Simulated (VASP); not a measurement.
# Ce3CoBr3 (Pm-3m) in VASP: further runs

Aim: see how the results for Ce3CoBr3 move with the level of theory and the settings. Levels: PBEsol, PBEsol+D4. Tasks: single point, relaxation of cell and atoms.

Everything below comes from runs of VASP 6.6.1. Logs are shortened: lines on timing, memory, paths and dates and some standing lists are left out, and cuts for length are marked.

### Step 1. The cell of the first run

It takes space group Pm-3m (No. 221, cubic). Conventional cell: a = 5.777 Å, b = 5.777 Å, c = 5.777 Å, α = 90.00°, β = 90.00°, γ = 90.00°. Ce (site symmetry 4/mmm) has 2 Co at 2.89 Å and 4 Br at 2.89 Å within 3.8 Å. Co (site symmetry m-3m) has 6 Ce at 2.89 Å within 3.8 Å. Within 3.8 Å of Br (site symmetry 4/mmm) lie 4 Ce at 2.89 Å.

### Step 2. Single point, PBEsol

File INCAR:

```
PREC = Accurate ; ENCUT = 520
EDIFF = 1E-7 ; ISMEAR = -1
SIGMA = 0.1 ; LREAL = F
LASPH = T ; NELM = 60
ALGO = Normal ; ISIF = 2
LWAVE = F ; LCHARG = T
GGA = PS ; LELF = T
LVHAR = T ; NBANDS = 42
```

File KPOINTS:

```
regular mesh
0
Gamma
  3 3 3
```

File POSCAR:

```
Ce3CoBr3
1.0
    5.7772299460      0.0000000000      0.0000000000
    0.0000000000      5.7772299460      0.0000000000
    0.0000000000      0.0000000000      5.7772299460
Ce Co Br
3 1 3
Direct
    0.5000000000      0.5000000000      0.0000000000
    0.0000000000      0.5000000000      0.5000000000
    0.5000000000      0.0000000000      0.5000000000
    0.5000000000      0.5000000000      0.5000000000
    0.5000000000      0.0000000000      0.0000000000
    0.0000000000      0.5000000000      0.0000000000
    0.0000000000      0.0000000000      0.5000000000
```

Potentials or basis: VASP PAW PBE potentials, release 64 (Ce, Co, Br).

Run with:

```bash
> cat potpaw_PBE.64/Ce/POTCAR potpaw_PBE.64/Co/POTCAR potpaw_PBE.64/Br/POTCAR > POTCAR
> mpirun -np 1 vasp_std > vasp.out
```

OUTCAR:

```text
PREC = Accurate
   ENCUT = 520
   EDIFF = 1E-7
   ISMEAR = -1
   LREAL = F
   LASPH = T
   NELM = 60
   ISIF = 2
   GGA = PS

 ion  position               nearest neighbor table
   1  0.500  0.500  0.000-   4 2.89   5 2.89   6 2.89   4 2.89   5 2.89   6 2.89
   2  0.000  0.500  0.500-   4 2.89   6 2.89   7 2.89   6 2.89   7 2.89   4 2.89
   3  0.500  0.000  0.500-   4 2.89   5 2.89   7 2.89   5 2.89   4 2.89   7 2.89
   4  0.500  0.500  0.500-   1 2.89   2 2.89   3 2.89   1 2.89   3 2.89   2 2.89
   5  0.500  0.000  0.000-   1 2.89   3 2.89   3 2.89   1 2.89
   6  0.000  0.500  0.000-   1 2.89   2 2.89   2 2.89   1 2.89
   7  0.000  0.000  0.500-   2 2.89   3 2.89   2 2.89   3 2.89

  LATTYP: Found a simple cubic cell.
 ALAT       =     5.7772299460

  Lattice vectors:

 A1 = (   5.7772299460,   0.0000000000,   0.0000000000)
 A2 = (   0.0000000000,   5.7772299460,   0.0000000000)
 A3 = (   0.0000000000,   0.0000000000,   5.7772299460)

Analysis of symmetry for initial positions (statically):
=====================================================================
 Subroutine PRICEL returns:
 Original cell was already a primitive cell.

 Routine SETGRP: Setting up the symmetry group for a
 simple cubic supercell.

 Subroutine GETGRP returns: Found 48 space group operations
 (whereof 48 operations were pure point group operations)
 out of a pool of 48 trial point group operations.

The static configuration has the point symmetry O_h .

Analysis of symmetry for dynamics (positions and initial velocities):
=====================================================================
 Subroutine PRICEL returns:
 Original cell was already a primitive cell.

 Routine SETGRP: Setting up the symmetry group for a
 simple cubic supercell.

 Subroutine GETGRP returns: Found 48 space group operations
 (whereof 48 operations were pure point group operations)
 out of a pool of 48 trial point group operations.

The dynamic configuration has the point symmetry O_h .

 Subroutine INISYM returns: Found 48 space group operations
 (whereof 48 operations are pure point group operations),
 and found     1 'primitive' translations

----------------------------------------------------------------------------------------

                                     Primitive cell

  volume of cell :     192.8231

  direct lattice vectors                    reciprocal lattice vectors
     5.777229946  0.000000000  0.000000000     0.173093335  0.000000000  0.000000000
     0.000000000  5.777229946  0.000000000     0.000000000  0.173093335  0.000000000
     0.000000000  0.000000000  5.777229946     0.000000000  0.000000000  0.173093335

  length of vectors
     5.777229946  5.777229946  5.777229946     0.173093335  0.173093335  0.173093335

  position of ions in fractional coordinates (direct lattice)
     0.500000000  0.500000000  0.000000000
     0.000000000  0.500000000  0.500000000
     0.500000000  0.000000000  0.500000000
     0.500000000  0.500000000  0.500000000
     0.500000000  0.000000000  0.000000000
     0.000000000  0.500000000  0.000000000
     0.000000000  0.000000000  0.500000000

  ion indices of the primitive-cell ions
   primitive index   ion index
                 1           1
                 2           2
                 3           3
                 4           4
                 5           5
                 6           6
                 7           7

----------------------------------------------------------------------------------------

 KPOINTS: regular mesh

Automatic generation of k-mesh.
 Grid dimensions read from file:
 generate k-points for:    3    3    3

 Generating k-lattice:

  Cartesian coordinates                     Fractional coordinates (reciprocal lattice)
     0.057697778  0.000000000  0.000000000     0.333333333  0.000000000  0.000000000
     0.000000000  0.057697778  0.000000000     0.000000000  0.333333333  0.000000000
     0.000000000  0.000000000  0.057697778     0.000000000  0.000000000  0.333333333

  Length of vectors
     0.057697778  0.057697778  0.057697778

  Shift w.r.t. Gamma in fractional coordinates (k-lattice)
     0.000000000  0.000000000  0.000000000

 Subroutine IBZKPT returns following result:
 ===========================================

 Found      4 irreducible k-points:

 Following reciprocal coordinates:
            Coordinates               Weight
  0.000000  0.000000  0.000000      1.000000
  0.333333  0.000000  0.000000      6.000000
  0.333333  0.333333  0.000000     12.000000
  0.333333  0.333333  0.333333      8.000000
   k-points           NKPTS =      4   k-points in BZ     NKDIM =      4   number of bands    NBANDS=     42
   number of dos      NEDOS =    301   number of ions     NIONS =      7
   total plane-waves  NPLWV = 110592
   dimension x,y,z NGX =    48 NGY =   48 NGZ =   48
   dimension x,y,z NGXF=    96 NGYF=   96 NGZF=   96
   ions per type =               3   1   3
   NGX,Y,Z   is equivalent  to a cutoff of  13.81, 13.81, 13.81 a.u.
   NGXF,Y,Z  is equivalent  to a cutoff of  27.63, 27.63, 27.63 a.u.
 SYSTEM =  unknown system
   PREC   = accura    normal or accurate (medium, high low for compatibility)
   ISTART =      0    job   : 0-new  1-cont  2-samecut
   ICHARG =      2    charge: 1-file 2-atom 10-const
   ISPIN  =      1    spin polarized calculation?
   LNONCOLLINEAR =      F non collinear calculations
   LSORBIT =      F    spin-orbit coupling
   LASPH  =      T    aspherical Exc in radial PAW
   ENCUT  =  520.0 eV  38.22 Ry    6.18 a.u.  10.74 10.74 10.74*2*pi/ulx,y,z
   NELM   =     60;   NELMIN=  2; NELMDL= -5     # of ELM steps
   EDIFF  = 0.1E-06   stopping-criterion for ELM
   LREAL  =      F    real-space projection
   EDIFFG = 0.1E-05   stopping-criterion for IOM
   NSW    =      0    number of steps for IOM
   IBRION =     -1    ionic relax: 0-MD 1-quasi-New 2-CG
   NFREE  =      0    steps in history (QN), initial steepest desc. (CG)
   ISIF   =      2    stress and relaxation
   ISYM   =      2    0-nonsym 1-usesym 2-fastsym
   POTIM  = 0.5000    time-step for ionic-motion
   TEBEG  =    0.0;   TEEND  =   0.0 temperature during run
   PSTRESS=    0.0 pullay stress
   NELECT =      66.0000    total number of electrons
   NUPDOWN=      -1.0000    fix difference up-down
   EMIN   =  10.00;   EMAX   =-10.00  energy-range for DOS
   EFERMI =   0.00;   METHOD = LEGACY
   ISMEAR =    -1;   SIGMA  =   0.10  broadening in eV -4-tet -1-fermi 0-gaus
   EFERMI_NEDOS =   21; number of points for ismear=-14 and -15
   IALGO  =     38    algorithm
   IMIX   =      4    mixing-type and parameters
     AMIX     =   0.40;   BMIX     =  1.00
     AMIX_MAG =   1.60;   BMIX_MAG =  1.00
  volume/ion in A,a.u.               =      27.55       185.89
  Fermi-wavevector in a.u.,A,eV,Ry     =   1.145170  2.164057 17.842864  1.311413
  Thomas-Fermi vector in A             =   2.281859
   LORBIT       =      0    0 simple, 1 ext, 2 COOP (PROOUT), +10 PAW based schemes
   GGA     = PS    functional components
   LHFCALC =     F    Hartree Fock is set to
   AEXX    =    0.0000 exact exchange contribution
   IVDW    =     0    specifies the selected vdW correction
   LEPSILON=     F    determine dielectric tensor
   LRPA    =     F    only Hartree local field effects (RPA)
 non-spin polarized calculation
  energy-cutoff  :      520.00
  volume of cell :      192.82
 maximum number of plane-waves:      5205
 NGX is ok and might be reduce to    48
   NGX = 21   NGY = 21   NGZ = 21

 number of electron      66.0000007 magnetization

 Free energy of the ion-electron system (eV)
  ---------------------------------------------------
  ext. energy  EPLUGINS =         0.00000000
  ---------------------------------------------------
  free energy    TOTEN  =       -39.64722506 eV

  energy without entropy =      -38.91353957  energy(sigma->0) =      -39.28038231

 E-fermi :   6.2827     XC(G=0):  -9.8379

 val. band max:        6.2350065524   @ k =   0.3333   0.0000   0.0000
 cond. band min:       6.3301677188   @ k =   0.3333   0.0000   0.0000
 fundamental gap:      0.0951611664
 Fermi energy:         6.2826987937

 k-point     1 :       0.0000    0.0000    0.0000
  band No.  band energies     occupation
      1     -28.5855      2.00000
      2     -28.5211      2.00000
      3     -28.5211      2.00000
      4     -11.8249      2.00000
      5     -11.8249      2.00000
      6     -11.8249      2.00000
[... 34 lines left out ...]
     41       6.7011      0.03001
     42       6.7011      0.03001

 k-point     2 :       0.3333    0.0000    0.0000
  band No.  band energies     occupation
      1     -28.5714      2.00000
      2     -28.5340      2.00000
      3     -28.5202      2.00000
      4     -12.4366      2.00000
      5     -12.3401      2.00000
      6     -11.7809      2.00000
[... 34 lines left out ...]
     41       6.6931      0.03248
     42       6.7123      0.02688

 k-point     3 :       0.3333    0.3333    0.0000
  band No.  band energies     occupation
      1     -28.5594      2.00000
      2     -28.5358      2.00000
      3     -28.5283      2.00000
      4     -12.7980      2.00000
      5     -12.3880      2.00000
      6     -12.3837      2.00000
[... 34 lines left out ...]
     41       6.6627      0.04375
     42       6.6689      0.04118

 k-point     4 :       0.3333    0.3333    0.3333
  band No.  band energies     occupation
      1     -28.5512      2.00000
      2     -28.5349      2.00000
      3     -28.5349      2.00000
      4     -12.8089      2.00000
      5     -12.7866      2.00000
      6     -12.7866      2.00000
[... 34 lines left out ...]
     41       6.5774      0.09974
     42       6.6092      0.07358

------------------------ aborting loop because EDIFF is reached ----------------------------------------

  FORCE on cell =-STRESS in cart. coord.  units (eV):
  Direction    XX          YY          ZZ          XY          YZ          ZX
  --------------------------------------------------------------------------------------
  -------------------------------------------------------------------------------------
  Total       -0.3009878     -0.3009878     -0.3009878     -0.0000000      0.0000000      0.0000000
  in kB       -2.5009244     -2.5009244     -2.5009244     -0.0000000      0.0000000      0.0000000
  external PRESSURE =      -2.5009244 kB  Pullay stress =       0.0000000 kB

 VOLUME and BASIS-vectors are now :
 -----------------------------------------------------------------------------
  energy-cutoff  :      520.00
  volume of cell :      192.82
      direct lattice vectors                 reciprocal lattice vectors
     5.777229946  0.000000000  0.000000000     0.173093335  0.000000000  0.000000000
     0.000000000  5.777229946  0.000000000     0.000000000  0.173093335  0.000000000
     0.000000000  0.000000000  5.777229946     0.000000000  0.000000000  0.173093335

 POSITION                                       TOTAL-FORCE (eV/Angst)
 -----------------------------------------------------------------------------------
      2.88861      2.88861      0.00000         0.000000      0.000000      0.000000
      0.00000      2.88861      2.88861         0.000000      0.000000      0.000000
      2.88861      0.00000      2.88861         0.000000      0.000000      0.000000
      2.88861      2.88861      2.88861         0.000000      0.000000      0.000000
      2.88861      0.00000      0.00000         0.000000      0.000000      0.000000
      0.00000      2.88861      0.00000         0.000000      0.000000      0.000000
      0.00000      0.00000      2.88861         0.000000      0.000000      0.000000
 -----------------------------------------------------------------------------------
    total drift:                                0.000000      0.000000     -0.000000

  FREE ENERGIE OF THE ION-ELECTRON SYSTEM (eV)
  ---------------------------------------------------
  free  energy   TOTEN  =       -39.6472250570 eV

  energy  without entropy=      -38.9135395680  energy(sigma->0) =      -39.28038231
```

It took 2.1 min on 1 thread of Intel Xeon Platinum 8488C (Sapphire Rapids), shared host; peak memory 0.35 GiB.

What came out:

```yaml
Free_energy: -39.6472 eV
Pressure: -0.3 GPa
Band_gap_on_the_k_mesh: zero (bands 33 and 34 overlap by 0.08 eV)
```

Caveat: the k points lie up to 0.36 Å⁻¹ apart; the highest band isn't always empty, so the run may have too few bands; the PAW data sets were made with another functional, which shifts forces and pressure a little; spin-orbit coupling is left out, which moves the levels of the heavy elements; the run has no spin polarisation; semilocal functionals describe open f shells poorly, which spoils levels, moments and volumes. Spin polarisation is off, so any magnetic state and its effect on volume and gap are missing.

### Step 3. Single point, PBEsol

This run uses another cell than the first one, of 27.76 Å³/atom.

File INCAR:

```
PREC = Accurate
ENCUT = 520
EDIFF = 1E-6
ISMEAR = -1
SIGMA = 0.15
LREAL = F
LASPH = T
NELM = 60
ALGO = Normal
ISIF = 2
LWAVE = F
LCHARG = F
GGA = PS
NBANDS = 42
```

KPOINTS is that of step 2.

POSCAR: that of step 2 with these lines changed.

```diff
@@ -2,5 +2,5 @@
 1.0
-    5.7772299460      0.0000000000      0.0000000000
-    0.0000000000      5.7772299460      0.0000000000
-    0.0000000000      0.0000000000      5.7772299460
+    5.7920219406      0.0000000000      0.0000000000
+    0.0000000000      5.7920219406      0.0000000000
+    0.0000000000      0.0000000000      5.7920219406
 Ce Co Br
```

Potentials or basis: VASP PAW PBE potentials, release 64 (Ce, Co, Br).

Run with:

```bash
> cat potpaw_PBE.64/Ce/POTCAR potpaw_PBE.64/Co/POTCAR potpaw_PBE.64/Br/POTCAR > POTCAR
> mpirun -np 1 vasp_std > vasp.out
```

It took 2 min on 1 thread of Intel Xeon Platinum 8488C (Sapphire Rapids), shared host; peak memory 0.35 GiB.

Results (log left out):

```
Free energy            : -40.0573 eV
Pressure               : -0.4 GPa
Band gap on the k mesh : zero (bands 33 and 34 overlap by 0.05 eV)
```

Levels at points of the mesh, in eV from the Fermi level:
| k point | band 31 | band 32 | band 33 | band 34 | band 35 | band 36 |
| --- | --- | --- | --- | --- | --- | --- |
| (0.00, 0.00, 0.00) | 0.12 | 0.12 | 0.12 | 0.28 | 0.36 | 0.36 |

Caveat: the k points lie up to 0.36 Å⁻¹ apart; the highest band isn't always empty, so the run may have too few bands; the PAW data sets were made with another functional, which shifts forces and pressure a little; spin-orbit coupling is left out, which moves the levels of the heavy elements; the run has no spin polarisation; semilocal functionals describe open f shells poorly, which spoils levels, moments and volumes.

### Step 4. Relaxation of cell and atoms, PBEsol

This run uses another cell than the first one, of 29.44 Å³/atom.

File INCAR:

```
SYSTEM = Ce3CoBr3
PREC = Accurate ; ENCUT = 600
EDIFF = 1E-7 ; ISMEAR = -1
SIGMA = 0.1 ; LREAL = .False.
LASPH = .True. ; NELM = 100
ALGO = Normal ; ISIF = 3
LWAVE = .False. ; LCHARG = .False.
GGA = PS ; IBRION = 2
NSW = 60 ; EDIFFG = -0.01
```

File KPOINTS:

```
Automatic mesh
0
Gamma
  3 3 3
  0 0 0
```

POSCAR: that of step 3 with these lines changed.

```diff
@@ -2,5 +2,5 @@
 1.0
-    5.7920219406      0.0000000000      0.0000000000
-    0.0000000000      5.7920219406      0.0000000000
-    0.0000000000      0.0000000000      5.7920219406
+    5.9065330000      0.0000000000      0.0000000000
+    0.0000000000      5.9065330000      0.0000000000
+    0.0000000000      0.0000000000      5.9065330000
 Ce Co Br
```

Run with:

```bash
> cat potpaw_PBE.64/Ce/POTCAR potpaw_PBE.64/Co/POTCAR potpaw_PBE.64/Br/POTCAR > POTCAR
> mpirun -np 1 vasp_std > vasp.out
```

Wall time 9.7 min (1 thread of Intel Xeon Platinum 8488C (Sapphire Rapids), shared host); peak memory 0.38 GiB.

The run converged. Its results:

```
Free energy                           : -39.6323 eV
Relaxed volume                        : 27.42 Å³/atom
Relaxed cell                          : a = 5.768 Å, b = 5.768 Å, c = 5.768 Å, α = 90.00°, β = 90.00°, γ = 90.00°
Space group after relaxing (to 0.1 Å) : Pm-3m (No. 221)
Energy gained by relaxing             : 22.7 meV/atom
Ionic steps                           : 3
Pressure after relaxing               : 0.0 GPa
Band gap on the k mesh                : zero (bands 33 and 34 overlap by 0.08 eV)
```

The path:
```csv
step,energy change (eV),largest force (eV/Å),pressure (GPa),volume (Å³)
1,0.0000,0.0000,-3.38,206.06
2,-0.1449,0.0000,1.20,188.07
3,-0.1588,0.0000,0.01,191.93
```

Final structure:
```
CELL_PARAMETERS angstrom
5.76834 0.00000 0.00000
0.00000 5.76834 0.00000
0.00000 0.00000 5.76834
ATOMIC_POSITIONS crystal
Ce 0.50000 0.50000 0.00000
Ce 0.00000 0.50000 0.50000
Ce 0.50000 0.00000 0.50000
Co 0.50000 0.50000 0.50000
Br 0.50000 0.00000 0.00000
Br 0.00000 0.50000 0.00000
Br 0.00000 0.00000 0.50000
```

Levels at points of the mesh, in eV from the Fermi level:
```csv
k point,band 29,band 30,band 31,band 32,band 33,band 34,band 35,band 36,band 37,band 38
"(0.00, 0.00, 0.00)",-1.65,-1.65,0.12,0.12,0.12,0.21,0.32,0.32,0.32,0.38
```

Caveat: the highest band isn't always empty, so the run may have too few bands; the PAW data sets were made with another functional, which shifts forces and pressure a little; spin-orbit coupling is left out, which moves the levels of the heavy elements; the run has no spin polarisation; semilocal functionals describe open f shells poorly, which spoils levels, moments and volumes. Spin polarisation is off, so any magnetic state and its effect on volume and gap are missing.

### Step 5. Relaxation of cell and atoms, PBEsol

This run uses another cell than the first one, of 29.44 Å³/atom.

File INCAR:

```
SYSTEM = Ce3CoBr3
  PREC = Accurate
  ENCUT = 600
  EDIFF = 1E-6
  ISMEAR = -1
  SIGMA = 0.15
  LREAL = .False.
  LASPH = .True.
  NELM = 100
  ALGO = Normal
  ISIF = 3
  LWAVE = .False.
  LCHARG = .False.
  GGA = PS
  IBRION = 2
  NSW = 60
  EDIFFG = -0.01
```

KPOINTS is that of step 4.

POSCAR is that of step 4.

Run with:

```bash
> cat potpaw_PBE.64/Ce/POTCAR potpaw_PBE.64/Co/POTCAR potpaw_PBE.64/Br/POTCAR > POTCAR
> mpirun -np 1 vasp_std > vasp.out
```

Run time: 4.1 min. Hardware: 1 thread of Intel Xeon Platinum 8488C (Sapphire Rapids), shared host; peak memory 0.38 GiB.

The run converged. Its results:

| Item | Value |
| --- | --- |
| Free energy | -40.0091 eV |
| Relaxed volume | 27.52 Å³/atom |
| Relaxed cell | a = 5.775 Å, b = 5.775 Å, c = 5.775 Å, α = 90.00°, β = 90.00°, γ = 90.00° |
| Space group after relaxing (to 0.1 Å) | Pm-3m (No. 221) |
| Energy gained by relaxing | 20.5 meV/atom |
| Ionic steps | 3 |
| Pressure after relaxing | 0.0 GPa |
| Band gap on the k mesh | zero (bands 33 and 34 overlap by 0.05 eV) |

Step by step:
```
step  energy change (eV)  largest force (eV/Å)  pressure (GPa)  volume (Å³)
   1              0.0000                0.0000           -3.21       206.06
   2             -0.1310                0.0000            1.13       188.95
   3             -0.1438                0.0000            0.01       192.61
```

Final structure:
```
Ce Co Br
1.0
     5.77508    0.00000    0.00000
     0.00000    5.77508    0.00000
     0.00000    0.00000    5.77508
Ce Co Br
3 1 3
Direct
  0.50000 0.50000 0.00000
  0.00000 0.50000 0.50000
  0.50000 0.00000 0.50000
  0.50000 0.50000 0.50000
  0.50000 0.00000 0.00000
  0.00000 0.50000 0.00000
  0.00000 0.00000 0.50000
```

Levels at points of the mesh, in eV from the Fermi level:
```tsv
k point	band 29	band 30	band 31	band 32	band 33	band 34	band 35	band 36	band 37	band 38
(0.00, 0.00, 0.00)	-1.66	-1.66	0.11	0.11	0.11	0.26	0.35	0.35	0.35	0.42
```

Caveat: the highest band isn't always empty, so the run may have too few bands; the PAW data sets were made with another functional, which shifts forces and pressure a little; spin-orbit coupling is left out, which moves the levels of the heavy elements; the run has no spin polarisation; semilocal functionals describe open f shells poorly, which spoils levels, moments and volumes. Spin polarisation is off, so any magnetic state and its effect on volume and gap are missing.

(Part 1 of 2 ends here.)

The gap in the log of VASP goes by the Fermi energy; the results here count the filled bands.

Refining the calculation:

The output of some of the VASP runs behind these results holds a warning:

```
Your highest band is occupied at some k-points! Unless you are
performing a calculation for an insulator or semiconductor, without
unoccupied bands, you have included TOO FEW BANDS!! Please increase
the parameter NBANDS in file INCAR to ensure that the highest band
is unoccupied at all k-points. It is always recommended to include
a few unoccupied bands to accelerate the convergence of
molecular-dynamics runs (even for insulators or semiconductors),
since the presence of unoccupied bands improves wavefunction
prediction and helps to suppress 'band-crossings'.
```

With so few bands the highest one wasn't always empty. A run without an empty band can't tell whether further states should be occupied, and if they should, its results are off.

The runs in the next table were repeated with the change shown and all else as before. The warning no longer appears. Rows with the same label are different runs. No other runs are compared here.

| run | change | quantity | first run | second run |
| --- | --- | --- | --- | --- |
| Ce3CoBr3, PBEsol, 3×3×3 mesh, relaxed cell, input cell of 29.44 Å³ per atom | NBANDS default → 55 | energy per atom, σ → 0 (eV) | -5.6281 | -5.6215 |
| Ce3CoBr3, PBEsol, 3×3×3 mesh, fixed geometry, input cell of 27.76 Å³ per atom | NBANDS 42 → 59 | energy per atom, σ → 0 (eV) | -5.6260 | -5.6209 |
| Ce3CoBr3, PBEsol, 3×3×3 mesh, relaxed cell, input cell of 29.44 Å³ per atom | NBANDS default → 55 | energy per atom, σ → 0 (eV) | -5.6133 | -5.6103 |
| Ce3CoBr3, PBEsol, 3×3×3 mesh, fixed geometry, input cell of 27.55 Å³ per atom | NBANDS 42 → 59 | energy per atom, σ → 0 (eV) | -5.6115 | -5.6097 |

As far as this setting goes, the second runs' values are the better ones. The other settings and the input cells are as before, and weren't tested. What the text above works out from the first values needs another look.

All runs used VASP 6.6.1, the later ones in a build with local bug fixes. The second runs took 78 s to 272 s each on one core of an Intel Xeon, on a shared host.
